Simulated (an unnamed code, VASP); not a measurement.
# HfS2: VASP beside the unnamed code, part 2 of 2

Wanted: the spread between two codes on one cell, functional and k mesh. Of the first pair: The structure shown is the end of the unnamed-code relaxation below.

VASP 6.6.1 and the unnamed code.

So far: Set-up; the unnamed code: relaxation, PBE with D3(BJ); VASP: single point, PBE with D3(BJ), pair 1; Differences.

**5. The unnamed code: relaxation, PBE with D3(BJ)**

Level of this step: the unnamed code beside VASP: Kohn-Sham DFT, plane waves, PBE with D3(BJ) (unnamed code).

This run makes the geometry at which the two programs are then compared.

The structure compared here is the end of the unnamed-code relaxation.

Input file input.yaml:

```yaml
crystal:
  lattice:
    - [3.63, 0.0, 0.0]
    - [-1.815, 3.14367, 0.0]
    - [0.0, 0.0, 18.9]
  atoms:
    - { symbol: Hf, position: [0.0, 0.0, 0.5] }
    - { symbol: S, position: [0.333333, 0.666667, 0.57672] }
    - { symbol: S, position: [0.666667, 0.333333, 0.42328] }
  periodic: [true, true, false]
kpoints:
  mp_grid: { grid: [9, 9, 1] }
hamiltonian:
  xc: pbe
  dispersion: d3bj
  pseudopotentials: { kind: paw, paw: { folder: soft_1 } }
scf:
  occupations: { method: gaussian, width: 0.02 }
output:
  forces: true
  stress: true
  eigenvalues: true
relax:
  adjacent_minimum: "off"
  f_tol: 0.004
  max_steps: 80
  cell: { stress_2d_tol: 0.01 }
```

Command:

```console
$ dft run input.yaml --threads 8 --pin off --max-ram 20480MiB --backend cpu --events-out ev --progress --plain --runs-dir out
```

Numbers of over 12 decimals in the logs are rounded to 6 here.

The program printed:

```text
[...]
--- Band table (eV; the first three rows and the last of 12) ---
[...]
--- Relaxed structure (4 steps of the walk, 3 accepted, 1 SCFs on fresh bases) ---
[...]
cell:  # Å, volume = 335.6019 Å³
    - [3.618269, 0, 0]
    - [-1.809134, 3.133513, 0]
    - [0, 0, 29.600032]
  atoms:
    - { symbol: Hf, position: [0, 0, 0.319256] }
    - { symbol: S, position: [0.333333, 0.666667, 0.368427] }
    - { symbol: S, position: [0.666667, 0.333333, 0.270086] }
[key lines of the parts left out:]
SCF converged after 10 iterations
Free energy (F): -17531.726833 eV
Fermi energy:    -5.721306 eV
P = ½ c Tr σ = -0.0017 N/m
```

Run time: 6.1 s. Hardware: 8 threads of Arm Neoverse V1, shared host; peak memory 0.8 GiB.

**6. VASP: single point, PBE with D3(BJ), pair 2**

The same cell, functional, mesh and smearing now go to VASP, with its own data sets.

Input file INCAR:

```
SYSTEM = HfS2
PREC = Accurate
ENCUT = 400
EDIFF = 1E-06
NELM = 120
ISMEAR = 0
SIGMA = 0.02
LREAL = .FALSE.
ALGO = Normal
GGA = PE
IVDW = 12
NBANDS = 17
LASPH = .TRUE.
LORBIT = 11
LWAVE = .FALSE.
LCHARG = .FALSE.
ISIF = 2
LDIPOL = .TRUE.
IDIPOL = 3
DIPOL = 0.5 0.5 0.319
LVHAR = .TRUE.
GGA_COMPAT = .FALSE.
EFERMI = MIDGAP
NELMDL = -8
KPAR = 2
```

Input file POSCAR:

```
HfS2
1.0
    3.6182687163      0.0000000000      0.0000000000
   -1.8091343582      3.1335126260      0.0000000000
    0.0000000000      0.0000000000     29.6000320000
Hf S
1 2
Direct
    0.0000000000      0.0000000000      0.3192564116
    0.3333333333      0.6666666667      0.3684270214
    0.6666666667      0.3333333333      0.2700858018
```

Input file KPOINTS:

```
Automatic mesh
0
Gamma
9 9 1
0 0 0
```

The projector-augmented-wave data sets are Hf_pv and S (PBE family, release 64).

Command:

```console
$ mpirun -np 2 vasp_std
```

The program printed:

```text
[... set-up lines as in an earlier step ...]
 entering main loop
       N       E                     dE             d eps       ncg     rms          rms(c)
DAV:   1     0.995402123893E+02    0.99540E+02   -0.83232E+03   512   0.746E+02
DAV:   2    -0.119375265318E+02   -0.11148E+03   -0.10736E+03   568   0.159E+02
[... 23 cycles as in an earlier step ...]
   1 F= -.23603565E+02 E0= -.23603565E+02  d E =0.000000E+00
```

OUTCAR, selected parts (step 6):

```text
 Edisp (eV)   -0.68528

[... 6 parts as in an earlier step ...]

[... 1 further part left out ...]
[key lines of the parts left out:]
E-fermi :  -3.8213
```

The run ends at a pressure of -0.12 GPa, with forces up to 0.065 eV/Å.

**7. Comparison**

What differs besides the data sets and the points named for the pairs above, as far as they apply: the data sets hold 38 valence electrons in the unnamed code (on its PAW soft_1 files) and 22 in VASP; the unnamed code takes its cutoff from its data sets, VASP runs at 400 eV. Total energies have different zeros and are not compared.

Both answers:

```csv
quantity,unnamed code,VASP,difference
gap on the k mesh (eV),1.230,1.246,-0.016
```

Forces (eV/Å; atoms numbered as in POSCAR):

| atom | unnamed code x, y, z | VASP x, y, z |
| --- | --- | --- |
| Hf1 | 0.000, 0.000, 0.000 | 0.000, 0.000, 0.000 |
| S2 | 0.000, 0.000, 0.000 | 0.000, 0.000, -0.065 |
| S3 | 0.000, 0.000, 0.000 | 0.000, 0.000, 0.065 |

The forces differ by 31 meV/Å r.m.s., where the r.m.s. force is 0.000 eV/Å in the unnamed code and 0.031 eV/Å in VASP: the atoms lie near their places of rest in the unnamed code, so a percentage would say little (all taken over all components). A gap on the mesh is an upper bound, since the band edges may lie between its points; neither run holds spin-orbit coupling, which can move the band edges of a compound of Hf. Where the cell holds vacuum, a pressure given here is an average over it and none of the material.

**8. VASP: zone-centre phonons, PBE with D3(BJ)**

Second derivatives magnify differences that forces hide, and they need a tight electronic threshold.

INCAR: that of step 6 with these lines changed.

```diff
@@ -2,7 +2,7 @@
 PREC = Accurate
-ENCUT = 400
-EDIFF = 1E-06
+ENCUT = 500
+EDIFF = 1E-08
 NELM = 120
 ISMEAR = 0
-SIGMA = 0.02
+SIGMA = 0.01
 LREAL = .FALSE.
@@ -21,2 +21,6 @@
 LVHAR = .TRUE.
+IBRION = 6
+NFREE = 2
+POTIM = 0.015
+NSW = 1
 GGA_COMPAT = .FALSE.
```

POSCAR is that of step 6.

KPOINTS is that of step 6.

Command:

```console
$ mpirun -np 2 vasp_std
```

The program printed:

```text
[... set-up lines as in an earlier step ...]
 entering main loop
       N       E                     dE             d eps       ncg     rms          rms(c)
DAV:   1     0.114214683644E+03    0.11421E+03   -0.90965E+03   504   0.890E+02
DAV:   2    -0.879778507829E+01   -0.12301E+03   -0.11894E+03   557   0.163E+02
DAV:   3    -0.245062812381E+02   -0.15708E+02   -0.15661E+02   558   0.595E+01
DAV:   4    -0.247583058497E+02   -0.25202E+00   -0.25136E+00   600   0.943E+00
[...]
DAV:  28    -0.229194077432E+02   -0.58315E-07    0.64160E-11   390   0.525E-05    0.859E-05
DAV:  29    -0.229194077566E+02   -0.13428E-07    0.24808E-10   401   0.283E-05    0.371E-05
DAV:  30    -0.229194077595E+02   -0.28722E-08    0.24986E-10   361   0.145E-05
   1 F= -.23604685E+02 E0= -.23604685E+02  d E =0.000000E+00
[... from here on, the cycles between the ionic steps are left out ...]
   2 F= -.23604281E+02 E0= -.23604281E+02  d E =0.000000E+00
   5 F= -.23602676E+02 E0= -.23602676E+02  d E =0.000000E+00
   6 F= -.23604162E+02 E0= -.23604162E+02  d E =0.000000E+00
   7 F= -.23604162E+02 E0= -.23604162E+02  d E =0.000000E+00
   8 F= -.23602489E+02 E0= -.23602489E+02  d E =0.000000E+00
   9 F= -.23604515E+02 E0= -.23604515E+02  d E =0.000000E+00
 Finite differences progress:
  Degree of freedom:   4/  4
  Displacement:        2/  2
  Total:               8/  8
```

OUTCAR, selected parts (step 8):

```text
 Edisp (eV)   -0.68418

 Edisp (eV)   -0.68637

  Total      -0.11491    -0.11491     0.04505     0.00000     0.00000     0.00000
  in kB      -0.54858    -0.54858     0.21507     0.00000     0.00000     0.00000
  external pressure =       -0.29 kB  Pullay stress =        0.00 kB

 POSITION                                       TOTAL-FORCE (eV/Angst)
 -----------------------------------------------------------------------------------
      0.00000      0.00000      9.45000         0.000000     -0.000000     -0.134279
     -0.00000      2.08901     10.89045        -0.000000      0.000000      0.091221
      1.80913      1.04450      7.99455         0.000000     -0.000000      0.043059
 -----------------------------------------------------------------------------------
    total drift:                                0.000000      0.000000     -0.000101

  FREE ENERGIE OF THE ION-ELECTRON SYSTEM (eV)
  ---------------------------------------------------
  free  energy   TOTEN  =       -23.6045148162 eV

  energy  without entropy=      -23.6045148162  energy(sigma->0) =      -23.60451482

[... 1 part as in an earlier step ...]

[... 2 further parts left out ...]
[key lines of the parts left out:]
E-fermi :  -3.8160
```

The last energy, forces, stress and levels in OUTCAR belong to the last displaced cell, not to the cell of POSCAR.

Levels, forces or a CONTCAR printed for this step are those of its last displaced cell, not of the structure at rest.

**9. The unnamed code: zone-centre phonons, PBE with D3(BJ)**

The same cell, functional and mesh now go to the unnamed code, which takes its cutoff from its data sets.

The cell is taken from a series of runs on this material, whose earlier steps may have relaxed, scaled, displaced or heated it; both programs get it as it stands.

input.yaml, the sections that differ from step 5:

```yaml
crystal:
  lattice:
    - [3.6182687163, 0.0, 0.0]
    - [-1.8091343582, 3.133512626, 0.0]
    - [0.0, 0.0, 29.600032]
  atoms:
    - { symbol: Hf, position: [0.0, 0.0, 0.3192564116] }
    - { symbol: S, position: [0.3333333333, 0.6666666667, 0.3684270214] }
    - { symbol: S, position: [0.6666666667, 0.3333333333, 0.2700858018] }
  periodic: [true, true, false]
scf:
  occupations: { method: fixed }
output:
  eigenvalues: true
phonons:
  method: dfpt
# kpoints, hamiltonian: as in step 5
# relax: removed
```

Command:

```console
$ dft run input.yaml --threads 8 --pin off --max-ram 20480MiB --backend cpu --events-out ev --progress --plain --runs-dir out
```

The program printed:

```text
[...]
ASR residual per site (eV/Å²): 6.47e-6 8.00e-5 7.29e-5
  Γ frequencies (cm⁻¹): 0.00 0.00 0.00 146.33 146.33 252.95 252.95 320.25 320.59
  non-analytic LO–TO correction: not included (Born effective charges unavailable; polar crystals: no LO–TO splitting at Γ)
[key lines of the parts left out:]
SCF converged after 12 iterations
Free energy (F): -17531.726833 eV
Fermi energy:    -6.336306 eV
```

Run time: 23 s. Hardware: 8 threads of Arm Neoverse V1, shared host; peak memory 1.3 GiB.

**10. Differences**

What differs besides the data sets and the points named for the pairs above, as far as they apply: the data sets hold 38 valence electrons in the unnamed code (on its PAW soft_1 files) and 22 in VASP; the cutoff is 420 eV in the unnamed code and 500 eV in VASP; the unnamed code takes the dispersion share of the force constants at frozen C6 weights, VASP differentiates the full forces; VASP uses finite displacements, the unnamed code perturbation theory. Total energies have different zeros and are not compared.

Compared:

| quantity | unnamed code | VASP | difference |
| --- | --- | --- | --- |
| optical mode 1 to 2 (cm⁻¹) | 146.3 | 144.0 | +1.59 % |
| optical mode 3 to 4 (cm⁻¹) | 252.9 | 252.1 | +0.35 % |
| optical mode 5 (cm⁻¹) | 320.2 | 320.6 | -0.10 % |
| optical mode 6 (cm⁻¹) | 320.6 | 320.7 | -0.03 % |

Modes are paired by rising frequency, not by their patterns, so a pair may set unlike modes beside each other; they are those without the splitting of longitudinal modes. Where the cell holds vacuum, a pressure given here is an average over it and none of the material.

**11. What came out**

| Property | Result |
| --- | --- |
| r.m.s. force difference (single point, PBE with D3(BJ), pair 1) | 31 meV/Å |
| r.m.s. force difference (single point, PBE with D3(BJ), pair 2) | 31 meV/Å |
| r.m.s. difference of the optical zone-centre modes, each program's sorted by frequency (zone-centre phonons, PBE with D3(BJ)) | 1.4 cm⁻¹ |
| difference in optical mode 1 to 2 (zone-centre phonons, PBE with D3(BJ)) | +1.6 % |

The r.m.s. force difference is 31 meV/Å (single point, PBE with D3(BJ), pair 1), beyond the 12 meV/Å picked in this series as the mark of a large difference. The data sets hold unlike numbers of valence electrons (38 in the unnamed code and 22 in VASP), so part of the differences may come from the potentials. What causes the difference of the single point, PBE with D3(BJ), pair 1 pair stays open here. What causes the difference of the single point, PBE with D3(BJ), pair 2 pair stays open here. Among the rows given in per cent, the largest difference of the zone-centre phonons, PBE with D3(BJ) pair is in optical mode 1 to 2, +1.6 %. Pairs 1 and 2 hold one cell, so they aren't independent. 6 further pairs of this series are not shown here. Such differences can come from data sets, numerical settings and the points named under the comparisons, not from the functional's error against experiment.

[Lines on the potential files, build, host, timing and source positions are cut from VASP's logs without a mark.]

[Logs are printed without paths, hosts, clocks, repeated set-up lines and the standing remarks that a program may print on its own settings, such as how far it seeks lower states.]

[Hosts, paths, dates, database ids (printed as entryN), source tags and the programs' standing remarks are cut or masked in the printed files.]

[VASP runs that did not converge can be left out without a line of their own.]
